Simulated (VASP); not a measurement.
# GW-BSE spectrum of CaO (Lime), part 3 of 3

Wanted: the lowest vertical excitons of CaO (Lime) and its absorption. The cell is of the rock-salt type, one of the forms listed for this formula. The start is a cell from a database of measured crystal structures.

VASP 6.6.1, plane waves and PAW; the level of theory is named at each step.

So far, quasiparticle gap on the mesh (eV): step 4 (G0W0) 5.76.

## 6. Independent quasiparticles

This step: BSE on G0W0 on PBE, independent quasiparticles; plane waves and PAW (Ca_sv_GW, O_GW) (VASP 6.6.1).

With LADDER and LHARTREE off the pairs don't interact at all, so the lowest line must equal the direct gap.

Contents of INCAR:

```
SYSTEM = CaO
PREC = Accurate
ENCUT = 440
ISMEAR = 0
SIGMA = 0.01
LREAL = .FALSE.
GGA = PE
NBANDS = 64
ALGO = BSE
NBANDSO = 3
NBANDSV = 4
OMEGAMAX = 25
NEDOS = 1000
CSHIFT = 0.1
PRECFOCK = Fast
LWAVE = .FALSE.
LCHARG = .FALSE.
ENCUTGW = 100
ANTIRES = 0
LADDER = .FALSE.
LHARTREE = .FALSE.
```

Contents of POSCAR:

```
CaO
1.0
    0.0000000000      2.4065000000      2.4065000000
    2.4065000000      0.0000000000      2.4065000000
    2.4065000000      2.4065000000      0.0000000000
Ca O
1 1
Direct
    0.0000000000      0.0000000000      0.0000000000
    0.5000000000      0.5000000000      0.5000000000
```

Contents of KPOINTS:

```
Automatic mesh
0
Gamma
6 6 6
0 0 0
```

The projector-augmented-wave data sets are Ca_sv_GW and O_GW (PBE family, release 64).

Run with:

```console
> mpirun -np 8 vasp_std
```

The log of the run:

```text
[banner, memory and clock lines left out]
 LDA part: xc-table for (Slater+PW92), standard interpolation
 found WAVECAR, reading the header
 POSCAR, INCAR and KPOINTS ok, starting setup
 FFT: planning ... GRIDC
 FFT: planning ... GRID_SOFT
 FFT: planning ... GRID
 reading WAVECAR
 the WAVECAR file was read successfully
 initial charge from wavefunction
 available memory per node:    100.73 GB, setting MAXMEM to    103143

 Doing            0  frequencies on each core in blocks of            0
 parallelization over k-points
 Using distributed matrix
 Using distributed eigensolver
 allocating two-electron 4 orbital integral table    3    4    3    4
 BSE setting up matrix
 available memory per node:    100.64 GB, setting MAXMEM to    103052
 Calculate matrix elements of the BSE Hamiltonian:
 Workload is divided into blocks of two-electron 4 orbital integrals computed in
  parallel.
 Each block/integral has dimensions  of (   3,   4,   3,   4) orbitals
 Total number of blocks/integrals:                23436
 Number of spins:                                     1
 Number of kpoints:                                 216
 Spin channel:                                        1
  Number of blocks of unoccupied bands:               1
  Number of blocks of occupied bands:                 1
 Number of rows/columns of blocks:                  216

                                                        Time (sec)
               Integrals                 Ranks       Real         CPU
  [         1 -       1728/     23436]     8         0.13        0.00
  [      1729 -       3456/     23436]     8         0.26        0.00
  [      3457 -       5184/     23436]     8         0.37        0.00
  [      5185 -       6912/     23436]     8         0.49        0.00
  [      6913 -       8640/     23436]     8         0.61        0.00
  [      8641 -      10368/     23436]     8         0.73        0.00
  [     10369 -      12096/     23436]     8         0.84        0.00
  [     12097 -      13824/     23436]     8         0.95        0.00
  [     13825 -      15552/     23436]     8         1.06        0.00
  [     15553 -      17280/     23436]     8         1.16        0.00
  [     17281 -      19008/     23436]     8         1.27        0.00
  [     19009 -      20736/     23436]     8         1.37        0.00
  [     20737 -      22464/     23436]     8         1.50        0.00
  [     22465 -      23328/     23436]     8         1.55        0.00
  [     23329 -      23436/     23436]     8         1.57        0.00

[... 7 parts as in an earlier step ...]
```

Elapsed: 5.4 s, on 8 MPI ranks of AMD EPYC 7R43, shared host; peak memory 1.4 GiB; 38 s of CPU time.

From OUTCAR (step 6):

```text
   NELECT =      16.0000    total number of electrons

 E-fermi :   6.7578

[... 8 parts as in an earlier step ...]

[... 2 further parts left out ...]
```

Numbers from this step:

```yaml
lowest_excitation: 6.098 eV
```

The imaginary dielectric function, xx has structure finer than the step of the table below, so its rows give means over 0.5 eV, whole bins alone (the curve runs from 0 to 25 eV). Peaks (eV: height): 7.43: 3.85, 7.76: 5.90, 8.33: 3.65, 9.96: 5.83, 11.01: 4.02, 12.59: 4.39, 13.21: 4.80.

From 3 filled and 4 empty bands alone, without any pair above OMEGAMAX = 25 eV, so strength is missing wherever others contribute; lines are broadened by CSHIFT, which also makes the tail under the first line. Imaginary dielectric function, xx against photon energy; means over each step:

```csv
photon energy (eV),"imaginary dielectric function, xx"
0.5,0.00164
1.0,0.00337
1.5,0.00522
2.0,0.00738
2.5,0.00991
3.0,0.0131
3.5,0.0173
4.0,0.0233
4.5,0.0328
5.0,0.0508
5.5,0.105
6.0,0.823
6.5,0.886
7.0,1.10
7.5,3.34
8.0,2.69
8.5,2.65
9.0,2.19
9.5,2.23
10.0,4.84
10.5,2.39
11.0,2.99
11.5,2.54
12.0,2.07
12.5,3.16
13.0,3.92
13.5,2.19
14.0,1.15
14.5,0.682
15.0,0.150
15.5,0.0607
16.0,0.0395
16.5,0.0288
17.0,0.0223
17.5,0.0179
18.0,0.0148
18.5,0.0124
19.0,0.0106
19.5,0.00913
20.0,0.00797
20.5,0.00703
21.0,0.00624
21.5,0.00557
22.0,0.00500
22.5,0.00453
23.0,0.00411
23.5,0.00373
24.0,0.00341
24.5,0.00312
```

The lowest excitation lies at 6.098 eV, +664 meV against the Tamm-Dancoff singlet. No second mesh in this session tests these energies, peaks and heights.

## 7. Summary

This step: BSE on G0W0 on PBE; plane waves and PAW (VASP 6.6.1).

No new run; the numbers come from the runs before.

Cost is wall time times ranks on a shared host, for this step alone, without the steps before it. Excitations by level:

```csv
level,first excitation (eV),cost (core minutes)
"BSE, Tamm-Dancoff",5.434,2.16
independent quasiparticles,6.098,0.72
```

## 8. Summary of results

```
BSE, Tamm-Dancoff          : lowest vertical excitation 5.434 eV; direct gap 6.098 eV
independent quasiparticles : lowest vertical excitation 6.098 eV; direct gap 6.098 eV
```

In words: The Bethe-Salpeter equation puts the lowest vertical singlet excitation at 5.434 eV, 0.66 eV below the direct gap of 6.098 eV; the states within 10 meV of it carry 34 % of the strength of the strongest such group among the lowest 40 states. Attraction and local fields together move the centre of weight of eps2 xx over the computed range by -1.92 eV against the run of independent quasiparticles. The spectra were run on one mesh, so the distance from the gap isn't shown to be converged; coarse meshes tend to overstate it. Bands, response cutoff and mesh of the GW step weren't tested in this session. Only vertical pairs enter; the least gap on the mesh is indirect, 5.760 eV, and its phonon-assisted absorption is absent. Only the bands set by NBANDSO and NBANDSV form pairs, and any pair above OMEGAMAX = 25 eV is dropped, so the spectrum is that of this window; the window can cut degenerate bands. Not tabulated here, as repeats of values shown or as unfit to read for their mesh, reference level or band range: eps2 curves (empty bands); eps1 curves and static values (BSE, empty bands, independent quasiparticles); line lists of runs without attraction (independent quasiparticles).

## Rerun on a finer frequency grid

The run discussed here is from an earlier part, so its input isn't shown above.

VASP gave no warning about it, but the frequency grid of the G0W0 run is coarse. The input set NOMEGA = 48 and nothing else about the grid, which reaches 331 eV with a spacing of 1.20 eV near 10 eV. A coarse grid also brings a wide broadening, because the default CSHIFT goes as OMEGAMAX/NOMEGA, and that shifts the quasiparticle levels.

The rerun takes more frequencies, sets the end of the grid's dense part (OMEGAMAX), and fixes CSHIFT so that grid and broadening can be tested one at a time. After a fresh ground state and empty bands, the GW step runs with these changes:

```diff
-NOMEGA = 48
+NOMEGA = 384
+MAXMEM = 1400
+OMEGAMAX = 30
+CSHIFT = 0.2
```

MAXMEM only caps each rank's memory. The series that tests it:

| run | NOMEGA | OMEGAMAX (eV) | CSHIFT (eV) | spacing near 10 eV (eV) | gap (eV) | wall time |
| --- | --- | --- | --- | --- | --- | --- |
| first run | 48 | default | default | 1.20 | 5.760 | 47 s |
| the same again | 48 | default | default | 1.20 | 5.760 | 86 s |
| test | 192 | 30 | 0.4 | 0.30 | 5.735 | 76 s |
| test | 192 | 30 | 0.2 | 0.30 | 5.724 | 70 s |
| rerun | 384 | 30 | 0.2 | 0.15 | 5.724 | 95 s |

Doubling the grid from 192 to 384 points moves the gap by 1 meV. Halving the broadening from 0.4 to 0.2 eV moves it by 11 meV. So the frequency integration is now good to about 0.02 eV. Differences are taken before rounding. The first run was on 8 MPI ranks of AMD EPYC 7R43 (Zen 3), shared host. The new runs used another build of VASP 6.6.1, on 8 MPI ranks of AMD EPYC (Zen 3) in a virtual machine, shared host.

The Bethe-Salpeter steps read the quasiparticle levels and the screening, so they were run again on the new ones:

| step | lowest excitation, first (eV) | rerun (eV) | below the direct gap, first (eV) | below it, rerun (eV) | wall time |
| --- | --- | --- | --- | --- | --- |
| BSE, Tamm-Dancoff | 5.434 | 5.398 | 0.664 | 0.664 | 16 s → 40 s |
| independent quasiparticles | 6.098 | 6.061 | 0.000 | 0.000 | 5.4 s → 9.2 s |

The quasiparticle gap on this mesh is 5.72 eV, not 5.76 eV: the first grid put it 0.04 eV too high. The smallest direct gap goes from 6.10 to 6.06 eV. Anything else that rests on VASP's first quasiparticle levels still carries the first grid's error. The reruns keep the bands, response cutoff and k mesh of the first, so they say nothing about convergence in those.

[Lines on the potential files, build, host, timing and source positions are cut from VASP's logs without a mark.]

[Logs are printed without paths, hosts, clocks, repeated set-up lines and the standing remarks that a program may print on its own settings, such as how far it seeks lower states.]

[Hosts, paths, dates, database ids (printed as entryN), source tags and the programs' standing remarks are cut or masked in the printed files.]

[Pressures printed for these runs are not shown converged in the cutoff: they can be off by several GPa and have the wrong sign.]
